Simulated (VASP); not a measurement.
# Os (Cmce) in VASP: relaxation of cell and atoms with PBEsol

Aim: the relaxation of cell and atoms of Os with PBEsol.

All numbers are computed with VASP 6.6.1; they aren't measurements. Logs are shortened: lines on timing, memory, paths and dates and some standing lists are left out, and cuts for length are marked.

**1. The cell of the first run**

Symmetry: Cmce, No. 64, orthorhombic system. Conventional cell: a = 5.106 Å, b = 3.374 Å, c = 6.882 Å, α = 90.00°, β = 90.00°, γ = 90.00°. Within 2.5 Å of Os (site symmetry m) lie 3 Os at 1.90 to 2.49 Å.

**2. Relaxation of cell and atoms, PBEsol**

INCAR reads:

```
PREC = Accurate ; ENCUT = 600
EDIFF = 1E-7 ; ISMEAR = 0
SIGMA = 0.1 ; LREAL = F
LASPH = T ; NELM = 100
ALGO = Normal ; ISIF = 3
LWAVE = F ; LCHARG = F
GGA = PS ; IBRION = 2
NSW = 90 ; EDIFFG = -0.04
```

KPOINTS reads:

```
regular mesh
0
Gamma
  6 6 4
```

POSCAR reads:

```
Os
1.0
    2.5527705329     -1.6871860380      0.0000000000
    2.5527705329      1.6871860380      0.0000000000
    0.0000000000      0.0000000000      6.8824523259
Os
4
Direct
    0.8500000000      0.1500000000      0.1170000000
    0.6500000000      0.3500000000      0.6170000000
    0.1500000000      0.8500000000      0.8830000000
    0.3500000000      0.6500000000      0.3830000000
```

Potentials or basis: VASP PAW PBE potentials, release 64 (Os).

Launch:

```
cat potpaw_PBE.64/Os/POTCAR > POTCAR
mpirun -np 1 vasp_std > vasp.out
```

OUTCAR:

```text
PREC = Accurate
   ENCUT = 600
   EDIFF = 1E-7
   ISMEAR = 0
   LREAL = F
   LASPH = T
   NELM = 100
   ISIF = 3
   GGA = PS
   IBRION = 2
   NSW = 90
   EDIFFG = -0.04

 ion  position               nearest neighbor table
   1  0.850  0.150  0.117-   3 1.90   4 2.49   4 2.49   3 2.86   3 3.09   3 3.09   4 3.14   4 3.14

   2  0.650  0.350  0.617-   4 1.90   3 2.49   3 2.49   4 2.86   4 3.09   4 3.09   3 3.14   3 3.14

   3  0.150  0.850  0.883-   1 1.90   2 2.49   2 2.49   1 2.86   1 3.09   1 3.09   2 3.14   2 3.14

   4  0.350  0.650  0.383-   2 1.90   1 2.49   1 2.49   2 2.86   2 3.09   2 3.09   1 3.14   1 3.14

  LATTYP: Found a base centered orthorhombic cell.
 ALAT       =     3.3743720760
 B/A-ratio  =     1.5130344108
 C/A-ratio  =     2.0396246089

  Lattice vectors:

 A1 = (  -2.5527705329,  -1.6871860380,   0.0000000000)
 A2 = (   2.5527705329,  -1.6871860380,   0.0000000000)
 A3 = (   0.0000000000,   0.0000000000,   6.8824523259)

Analysis of symmetry for initial positions (statically):
=====================================================================
 Subroutine PRICEL returns:
 Original cell was already a primitive cell.

 Routine SETGRP: Setting up the symmetry group for a
 base centered orthorhombic supercell.

 Subroutine GETGRP returns: Found  8 space group operations
 (whereof  4 operations were pure point group operations)
 out of a pool of  8 trial point group operations.

The static configuration has the point symmetry C_2h.
 The point group associated with its full space group is D_2h.

Analysis of symmetry for dynamics (positions and initial velocities):
=====================================================================
 Subroutine PRICEL returns:
 Original cell was already a primitive cell.

 Routine SETGRP: Setting up the symmetry group for a
 base centered orthorhombic supercell.

 Subroutine GETGRP returns: Found  8 space group operations
 (whereof  4 operations were pure point group operations)
 out of a pool of  8 trial point group operations.

The dynamic configuration has the point symmetry C_2h.
 The point group associated with its full space group is D_2h.

 Subroutine INISYM returns: Found  8 space group operations
 (whereof  4 operations are pure point group operations),
 and found     1 'primitive' translations

----------------------------------------------------------------------------------------

                                     Primitive cell

  volume of cell :      59.2854

  direct lattice vectors                    reciprocal lattice vectors
     2.552770533 -1.687186038  0.000000000     0.195865627 -0.296351433  0.000000000
     2.552770533  1.687186038  0.000000000     0.195865627  0.296351433  0.000000000
     0.000000000  0.000000000  6.882452326     0.000000000  0.000000000  0.145297047

  length of vectors
     3.059940215  3.059940215  6.882452326     0.355228821  0.355228821  0.145297047

  position of ions in fractional coordinates (direct lattice)
     0.850000000  0.150000000  0.117000000
     0.650000000  0.350000000  0.617000000
     0.150000000  0.850000000  0.883000000
     0.350000000  0.650000000  0.383000000

  ion indices of the primitive-cell ions
   primitive index   ion index
                 1           1
                 2           2
                 3           3
                 4           4

----------------------------------------------------------------------------------------

 KPOINTS: regular mesh

Automatic generation of k-mesh.
 Grid dimensions read from file:
 generate k-points for:    6    6    4

 Generating k-lattice:

  Cartesian coordinates                     Fractional coordinates (reciprocal lattice)
     0.032644271 -0.049391905  0.000000000     0.166666667  0.000000000  0.000000000
     0.032644271  0.049391905  0.000000000     0.000000000  0.166666667  0.000000000
     0.000000000  0.000000000  0.036324262     0.000000000  0.000000000  0.250000000

  Length of vectors
     0.059204804  0.059204804  0.036324262

  Shift w.r.t. Gamma in fractional coordinates (k-lattice)
     0.000000000  0.000000000  0.000000000

 Subroutine IBZKPT returns following result:
 ===========================================

 Found     39 irreducible k-points:

 Following reciprocal coordinates:
            Coordinates               Weight
  0.000000  0.000000  0.000000      1.000000
  0.166667 -0.000000  0.000000      4.000000
  0.333333 -0.000000  0.000000      4.000000
  0.500000  0.000000  0.000000      2.000000
  0.166667  0.166667  0.000000      2.000000
  0.333333  0.166667  0.000000      4.000000
[... 16 lines left out ...]
  0.333333  0.333333  0.250000      4.000000
  0.500000  0.333333  0.250000      8.000000
 [... further k-points ...]
   k-points           NKPTS =     39   k-points in BZ     NKDIM =     39   number of bands    NBANDS=     20
   number of dos      NEDOS =    301   number of ions     NIONS =      4
   total plane-waves  NPLWV =  32256
   dimension x,y,z NGX =    24 NGY =   24 NGZ =   56
   dimension x,y,z NGXF=    48 NGYF=   48 NGZF=  112
   ions per type =               4
   NGX,Y,Z   is equivalent  to a cutoff of  13.04, 13.04, 13.53 a.u.
   NGXF,Y,Z  is equivalent  to a cutoff of  26.08, 26.08, 27.05 a.u.
 SYSTEM =  unknown system
   PREC   = accura    normal or accurate (medium, high low for compatibility)
   ISTART =      0    job   : 0-new  1-cont  2-samecut
   ICHARG =      2    charge: 1-file 2-atom 10-const
   ISPIN  =      1    spin polarized calculation?
   LNONCOLLINEAR =      F non collinear calculations
   LSORBIT =      F    spin-orbit coupling
   LASPH  =      T    aspherical Exc in radial PAW
   ENCUT  =  600.0 eV  44.10 Ry    6.64 a.u.   6.11  6.11 13.75*2*pi/ulx,y,z
   NELM   =    100;   NELMIN=  2; NELMDL= -5     # of ELM steps
   EDIFF  = 0.1E-06   stopping-criterion for ELM
   LREAL  =      F    real-space projection
   EDIFFG = -.4E-01   stopping-criterion for IOM
   NSW    =     90    number of steps for IOM
   IBRION =      2    ionic relax: 0-MD 1-quasi-New 2-CG
   NFREE  =      1    steps in history (QN), initial steepest desc. (CG)
   ISIF   =      3    stress and relaxation
   ISYM   =      2    0-nonsym 1-usesym 2-fastsym
   POTIM  = 0.5000    time-step for ionic-motion
   TEBEG  =    0.0;   TEEND  =   0.0 temperature during run
   PSTRESS=    0.0 pullay stress
   NELECT =      32.0000    total number of electrons
   NUPDOWN=      -1.0000    fix difference up-down
   EMIN   =  10.00;   EMAX   =-10.00  energy-range for DOS
   EFERMI =   0.00;   METHOD = LEGACY
   ISMEAR =     0;   SIGMA  =   0.10  broadening in eV -4-tet -1-fermi 0-gaus
   EFERMI_NEDOS =   21; number of points for ismear=-14 and -15
   IALGO  =     38    algorithm
   IMIX   =      4    mixing-type and parameters
     AMIX     =   0.40;   BMIX     =  1.00
     AMIX_MAG =   1.60;   BMIX_MAG =  1.00
  volume/ion in A,a.u.               =      14.82       100.02
  Fermi-wavevector in a.u.,A,eV,Ry     =   1.332935  2.518881 24.173670  1.776715
  Thomas-Fermi vector in A             =   2.461831
   LORBIT       =      0    0 simple, 1 ext, 2 COOP (PROOUT), +10 PAW based schemes
   GGA     = PS    functional components
   LHFCALC =     F    Hartree Fock is set to
   AEXX    =    0.0000 exact exchange contribution
   IVDW    =     0    specifies the selected vdW correction
   LEPSILON=     F    determine dielectric tensor
   LRPA    =     F    only Hartree local field effects (RPA)
 conjugate gradient relaxation of ions
 non-spin polarized calculation
 Gauss-broadening in eV      SIGMA  =   0.10
  energy-cutoff  :      600.00
  volume of cell :       59.29
 maximum number of plane-waves:      2004
   NGX = 13   NGY = 13   NGZ = 27

--------------------------------------- Ionic step        1  -------------------------------------------

 number of electron      32.0000001 magnetization

 Free energy of the ion-electron system (eV)
  ---------------------------------------------------
  ext. energy  EPLUGINS =         0.00000000
  ---------------------------------------------------
  free energy    TOTEN  =       -36.26467588 eV

  energy without entropy =      -36.23754663  energy(sigma->0) =      -36.25111125

------------------------ aborting loop because EDIFF is reached ----------------------------------------

  FORCE on cell =-STRESS in cart. coord.  units (eV):
  Direction    XX          YY          ZZ          XY          YZ          ZX
  --------------------------------------------------------------------------------------
  -------------------------------------------------------------------------------------
  Total       -8.4416844     26.8984124     60.7162883      0.0000000      0.0000000      0.0000000
  in kB     -228.1349027    726.9244430   1640.8460592      0.0000000      0.0000000      0.0000000
  external PRESSURE =     713.2118665 kB  Pullay stress =       0.0000000 kB
[... 1766 lines left out ...]
      6       5.1474      2.00000
[... 12 lines left out ...]
     19      16.9414      0.00000
     20      17.3026      0.00000

 [... further k-points ...]

[... ionic steps 4 to 37 ...]

--------------------------------------- Ionic step       38  -------------------------------------------

 number of electron      32.0000001 magnetization

------------------------ aborting loop because EDIFF is reached ----------------------------------------

  FORCE on cell =-STRESS in cart. coord.  units (eV):
  Direction    XX          YY          ZZ          XY          YZ          ZX
  --------------------------------------------------------------------------------------
  -------------------------------------------------------------------------------------
  Total        0.1910198      0.2981387     -0.5376440      0.0000000      0.0000000      0.0000000
  in kB        5.4742609      8.5440825    -15.4078456      0.0000000      0.0000000      0.0000000
  external PRESSURE =      -0.4631674 kB  Pullay stress =       0.0000000 kB
[... 61 lines left out ...]
  energy  without entropy=      -48.3210054942  energy(sigma->0) =      -48.33122519

--------------------------------------- Ionic step       40  -------------------------------------------

 number of electron      31.9999999 magnetization

 Free energy of the ion-electron system (eV)
  ---------------------------------------------------
  ext. energy  EPLUGINS =         0.00000000
  ---------------------------------------------------
  free energy    TOTEN  =       -48.34175826 eV

  energy without entropy =      -48.32168930  energy(sigma->0) =      -48.33172378

 E-fermi :   9.3483     XC(G=0): -14.1600

 val. band max:        9.3405514271   @ k =   0.1667  -0.0000   0.5000
 cond. band min:       9.3701502645   @ k =   0.5000   0.3333   0.5000
 fundamental gap:      0.0295988374
 Fermi energy:         9.3483075130

 k-point     1 :       0.0000    0.0000    0.0000
  band No.  band energies     occupation
      1      -1.6823      2.00000
      2       1.4543      2.00000
      3       1.4555      2.00000
      4       1.5720      2.00000
      5       2.2458      2.00000
      6       3.9255      2.00000
[... 574 lines left out ...]
  FREE ENERGIE OF THE ION-ELECTRON SYSTEM (eV)
  ---------------------------------------------------
  free  energy   TOTEN  =       -48.3417582616 eV

  energy  without entropy=      -48.3216892996  energy(sigma->0) =      -48.33172378

 reached required accuracy - stopping structural energy minimisation
```

Wall time 16 min (1 thread of Intel Xeon Platinum 8488C (Sapphire Rapids), shared host); peak memory 0.22 GiB.

Results:

```
Free energy                           : -48.3418 eV
Relaxed volume                        : 13.97 Å³/atom
Relaxed cell                          : a = 2.714 Å, b = 2.714 Å, c = 7.590 Å, α = 90.00°, β = 90.00°, γ = 89.98°
Space group after relaxing (to 0.1 Å) : Fm-3m (No. 225)
Pressure after relaxing               : 0.1 GPa
Largest force after relaxing          : 0.004 eV/Å
```

Forces on the atoms (eV/Å):
```
Os   0.000 -0.004  0.001
Os   0.000  0.004  0.001
Os   0.000  0.004 -0.001
Os   0.000 -0.004 -0.001
```

Final structure:
```
Os
1.0
     1.91910   -1.91841    0.00000
     1.91910    1.91841    0.00000
     0.00000    0.00000    7.58977
Os
4
Direct
  0.74990 0.25010 0.12497
  0.75010 0.24990 0.62497
  0.25010 0.74990 0.87503
  0.24990 0.75010 0.37503
```

Caveat: the k points lie up to 0.39 Å⁻¹ apart in the final cell; the highest band isn't always empty, so the run may have too few bands; the PAW data sets were made with another functional, which shifts forces and pressure a little; spin-orbit coupling is left out, which moves the levels of the heavy elements.

A closer look at the VASP input:

The output of the VASP run above holds a warning:

```
Your highest band is occupied at some k-points! Unless you are
performing a calculation for an insulator or semiconductor, without
unoccupied bands, you have included TOO FEW BANDS!! Please increase
the parameter NBANDS in file INCAR to ensure that the highest band
is unoccupied at all k-points. It is always recommended to include
a few unoccupied bands to accelerate the convergence of
molecular-dynamics runs (even for insulators or semiconductors),
since the presence of unoccupied bands improves wavefunction
prediction and helps to suppress 'band-crossings'.
```

With 20 bands the highest one wasn't always empty. A run without an empty band can't tell whether further states should be occupied, and if they should, its results are off.

The run was repeated with this line in the INCAR, all else as before:

```
NBANDS = 28
```

The warning no longer appears.

|  | first run | second run |
| --- | --- | --- |
| energy per atom, σ → 0 (eV) | -12.0829 | -12.0829 |
| relaxed volume per atom (Å³) | 13.97 | 13.96 |
| relaxed length of the first cell vector (Å) | 2.714 | 2.713 |
| relaxed length of the third cell vector (Å) | 7.590 | 7.589 |

Here the values hardly move, which could only be known by checking.

Both runs used VASP 6.6.1, the later one in a build with local bug fixes. The second took 15 min on one core of an Intel Xeon 6975P-C, on a shared host.
